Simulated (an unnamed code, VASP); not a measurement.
# Cross-check of C (Diamond) between VASP and the unnamed code, part 3 of 3

Wanted: the spread between two codes on one cell, functional and k mesh. The structure shown comes from an earlier run, which isn't shown and may have moved the atoms alone.

VASP 6.6.1 and the unnamed code.

So far: unnamed code: elastic constants, LDA, pair 1; VASP: elastic constants, LDA, pair 1; Side by side; the unnamed code: elastic constants, LDA, pair 2; VASP: elastic constants, LDA, pair 2; Comparison.

## 8. The unnamed code: elastic constants, LDA, pair 3

Level of this step: the unnamed code beside VASP: Kohn-Sham DFT, plane waves, LDA (unnamed code).

Elastic constants are differences of stresses under small strains, so they test the stress and the mesh. The cell compared in this pair holds 11.05 Å³, against 11.79 Å³ for the pair before.

The structure shown comes from an earlier run, which isn't shown and may have moved the atoms alone.

input.yaml reads:

```yaml
crystal:
  lattice:
    - [0.0, 1.767716691, 1.767716691]
    - [1.767716691, 0.0, 1.767716691]
    - [1.767716691, 1.767716691, 0.0]
  atoms:
    - { symbol: C, position: [0.0, 0.0, 0.0] }
    - { symbol: C, position: [0.25, 0.25, 0.25] }
kpoints:
  mp_grid: { grid: [10, 10, 10] }
hamiltonian:
  xc: lda
scf:
  occupations: { method: gaussian, width: 0.02 }
output:
  forces: true
  stress: true
  eigenvalues: true
basis:
  ecutwfc: 290.0
elastic:
  mode: relaxed_ion
  stencil: two_point
```

On the command line:

```console
$ dft run input.yaml --threads 4 --pin off --max-ram 8192MiB --backend cpu --events-out ev --progress --plain --runs-dir out
```

Numbers of over 12 decimals in the logs are rounded to 6 here.

Output:

```text
Warning: basis.ecutwfc = 290 eV is below the records' recommended 420 eV, and the density's cutoff is lower with it unless basis.ecutrho_ratio is high enough to keep the records' density cutoff: compare with a run at a higher cutoff
[...]
Crystal: 2 atoms, lattice volume = 11.048 Å³
Basis set: ecut = 290 eV, 137 PW (Γ)
[...]
2.000e-3       2.3359        -485.6765785       5   12024    137   relax 0 steps, max|allowed force component| 1.80e-16 eV/Å
[...]
δ    σ_23 (GPa)             F (eV)   n_scf  n_hpsi   n_pw
    -2.000e-3      -1.3108        -485.6766684       6   20352    137   relax 3 steps, max|allowed force component| 2.57e-9 eV/Å
     2.000e-3       1.3108        -485.6766684       6   20337    137   relax 2 steps, max|allowed force component| 3.40e-9 eV/Å
[key lines of the parts left out:]
SCF converged after 8 iterations
Free energy (F): -485.675404 eV
Fermi energy:    15.671575 eV
P = ⅓ Tr σ = 0.0160 GPa (0.160 kbar)
```

Run time: 2.7 s. Hardware: 4 threads of Arm Neoverse V1, shared host; peak memory 0.26 GiB.

## 9. VASP: elastic constants, LDA, pair 3

The same cell, functional (in two slightly different forms), mesh and smearing now go to VASP, with its own data sets.

INCAR reads:

```
SYSTEM = C
PREC = Accurate
ENCUT = 600
EDIFF = 1E-08
NELM = 120
ISMEAR = 0
SIGMA = 0.02
LREAL = .FALSE.
ALGO = Normal
GGA = CA
NBANDS = 10
LORBIT = 11
LWAVE = .FALSE.
LCHARG = .FALSE.
ISIF = 3
IBRION = 6
NFREE = 2
POTIM = 0.015
NSW = 1
LASPH = .TRUE.
GGA_COMPAT = .FALSE.
EFERMI = MIDGAP
```

POSCAR reads:

```
C
1.0
    0.0000000000      1.7677166910      1.7677166910
    1.7677166910      0.0000000000      1.7677166910
    1.7677166910      1.7677166910      0.0000000000
C
2
Direct
    0.0000000000      0.0000000000      0.0000000000
    0.2500000000      0.2500000000      0.2500000000
```

KPOINTS reads:

```
Automatic mesh
0
Gamma
10 10 10
0 0 0
```

Potentials, in the order of the species: C (LDA family, release 64).

On the command line:

```console
$ mpirun -np 1 vasp_std
```

Output:

```text
[... set-up lines as in an earlier step ...]
 entering main loop
       N       E                     dE             d eps       ncg     rms          rms(c)
DAV:   1     0.249006728721E+00    0.24901E+00   -0.54780E+03   964   0.897E+02
DAV:   2    -0.206751583497E+02   -0.20924E+02   -0.19998E+02  1308   0.129E+02
DAV:   3    -0.211108203582E+02   -0.43566E+00   -0.43432E+00  1128   0.154E+01
DAV:   4    -0.211118770801E+02   -0.10567E-02   -0.10567E-02  1028   0.870E-01
[...]
DAV:  11    -0.202521824416E+02    0.66413E-07   -0.59349E-08  1086   0.201E-03    0.696E-04
DAV:  12    -0.202521824302E+02    0.11363E-07   -0.12298E-09   566   0.353E-04    0.149E-04
DAV:  13    -0.202521824280E+02    0.22739E-08   -0.76197E-11   506   0.942E-05
   1 F= -.20252182E+02 E0= -.20252182E+02  d E =0.000000E+00
[... from here on, the cycles between the ionic steps are left out ...]
   2 F= -.20243133E+02 E0= -.20243133E+02  d E =0.000000E+00
   3 F= -.20244214E+02 E0= -.20244214E+02  d E =0.000000E+00
   4 F= -.20243133E+02 E0= -.20243133E+02  d E =0.000000E+00
   5 F= -.20244214E+02 E0= -.20244214E+02  d E =0.000000E+00
   6 F= -.20243133E+02 E0= -.20243133E+02  d E =0.000000E+00
   7 F= -.20244214E+02 E0= -.20244214E+02  d E =0.000000E+00
   8 F= -.20247555E+02 E0= -.20247555E+02  d E =0.000000E+00
   9 F= -.20247555E+02 E0= -.20247555E+02  d E =0.000000E+00
  10 F= -.20247555E+02 E0= -.20247555E+02  d E =0.000000E+00
  11 F= -.20247555E+02 E0= -.20247555E+02  d E =0.000000E+00
  12 F= -.20247555E+02 E0= -.20247555E+02  d E =0.000000E+00
  13 F= -.20247555E+02 E0= -.20247555E+02  d E =0.000000E+00
  14 F= -.20247838E+02 E0= -.20247838E+02  d E =0.000000E+00
  15 F= -.20247838E+02 E0= -.20247838E+02  d E =0.000000E+00
 Finite differences progress:
  Degree of freedom:   7/  7
  Displacement:        2/  2
  Total:              14/ 14
```

OUTCAR, selected parts (step 9):

```text
  Total       -0.0407372     -0.0362180     -0.0362180      0.0000000     -0.0623936      0.0000000
  in kB       -5.9079159     -5.2525185     -5.2525185      0.0000000     -9.0486315      0.0000000
  external PRESSURE =      -5.4709843 kB  Pullay stress =       0.0000000 kB

 POSITION                                       TOTAL-FORCE (eV/Angst)
 -----------------------------------------------------------------------------------
     -0.01500      0.00000      0.00000         0.579067      0.000000      0.000000
      0.88386      0.88386      0.88386        -0.579067      0.000000      0.000000
 -----------------------------------------------------------------------------------
    total drift:                                0.000010     -0.000000     -0.000001

  FREE ENERGIE OF THE ION-ELECTRON SYSTEM (eV)
  ---------------------------------------------------
  free  energy   TOTEN  =       -20.2478384339 eV

  energy  without entropy=      -20.2478384339  energy(sigma->0) =      -20.24783843

[... 3 further parts left out ...]
[key lines of the parts left out:]
E-fermi :  12.3261
```

Levels, forces or a CONTCAR printed for this step are those of its last displaced cell, not of the structure at rest.

## 10. Comparison

What differs besides the data sets and the points named for the pairs above, as far as they apply: the cutoff is 290 eV in the unnamed code and 600 eV in VASP; the unnamed code's log warns that its cutoff lies below the recommended one. Total energies have different zeros and are not compared.

The two programs side by side:

```csv
quantity,unnamed code,VASP,difference
C11 (GPa),1151.4,1097.3,+4.94 %
C22 (GPa),1151.4,1097.3,+4.94 %
C33 (GPa),1151.4,1097.3,+4.94 %
C12 (GPa),211.9,146.5,+44.59 %
C13 (GPa),211.9,146.5,+44.59 %
C23 (GPa),211.9,146.5,+44.59 %
C44 (GPa),655.4,590.2,+11.04 %
C55 (GPa),655.4,590.2,+11.04 %
C66 (GPa),655.4,590.2,+11.04 %
```

## 11. Results

| Quantity | Value |
| --- | --- |
| difference in C44 (elastic constants, LDA, pair 1) | 2.0 % |
| difference in C12 (elastic constants, LDA, pair 2) | 1.3 % |
| difference in C12 (elastic constants, LDA, pair 3) | 45 % |

The difference in C12 is 45 % (elastic constants, LDA, pair 3), beyond the 5 % picked in this series as the mark of a large difference. What causes the difference of the elastic constants, LDA, pair 3 pair stays open here; the unnamed code's own log doubts the convergence of this run. 2 further pairs of this series are not shown here. How closely two codes agree says nothing of how well the functional describes the real material.

## A fault in the set-up: too coarse a k mesh for elastic constants

The run discussed here is shown in an earlier part, not in this one.

The elastic constants of VASP's elastic run of C at LDA with a volume of 10.61 Å³ an atom come from the Γ point alone. They are small differences of stresses, which magnify any error of sampling. VASP doesn't warn of that. The tensor has a negative eigenvalue, which would make the crystal mechanically unstable.

Below, "first run" is VASP's elastic run of C at LDA with a volume of 10.61 Å³ an atom, whose input and log are not printed here. The reruns have denser meshes. The cell needs mending first: a single point on an 18×18×18 mesh shows a stress of up to 82.8 GPa on it. It is relaxed there (ISIF = 3; 2 runs), which takes its volume from 10.61 to 5.52 Å³ an atom, and the series runs on that cell. The relaxation frees the cell's shape and the atoms too, within their symmetry. So the new constants are those of the relaxed structure (space group No. 227), which lies 2.302 eV an atom below the first run's on that mesh, and needn't be the material's lowest. Changes from the first run's INCAR to the rerun's:

```diff
+KPAR = 4
```

The rerun's KPOINTS:

```
Automatic mesh
0
Gamma
14 14 14
0 0 0
```

KPAR sets how the ranks divide the work, and VASP may round the number of bands up to suit it. The runs side by side:

| run | k mesh | volume (Å³/atom) | C11 (GPa) | C12 (GPa) | C44 (GPa) |
| --- | --- | --- | --- | --- | --- |
| first run | 1×1×1 | 10.61 | 204.2 | 139.6 | -88.4 |
| the same again | 1×1×1 | 10.61 | 204.2 | 139.6 | -88.4 |
| test | 12×12×12 | 5.52 | 1099.9 | 147.7 | 592.0 |
| rerun | 14×14×14 | 5.52 | 1099.9 | 147.7 | 592.0 |

The last two rows agree within 0.1 GPa, so the tabulated values have converged to about that. The first run was on 1 MPI rank of Intel Xeon Platinum 8259CL at 2.50GHz (Skylake/Cascade Lake), shared host. The later ones used another build of VASP 6.6.1, on AMD EPYC (Zen 3, Zen 4 and Zen 5) in virtual machines on shared hosts.

C11 goes from 204.2 to 1099.9 GPa and C44 goes from -88.4 to 592.0 GPa. The rerun's tensor is that of a stable crystal, so the instability came from the set-up. The first constants, modes and cell are no properties of C. The unnamed code's run of that pair had the same setting and wasn't repeated, so the pair only shows how the two programs differ on such a set-up.

[Lines on the potential files, build, host, timing and source positions are cut from VASP's logs without a mark.]

[Logs are printed without paths, hosts, clocks, repeated set-up lines and the standing remarks that a program may print on its own settings, such as how far it seeks lower states.]

[Hosts, paths, dates, database ids (printed as entryN), source tags and the programs' standing remarks are cut or masked in the printed files.]

[VASP runs that did not converge can be left out without a line of their own.]
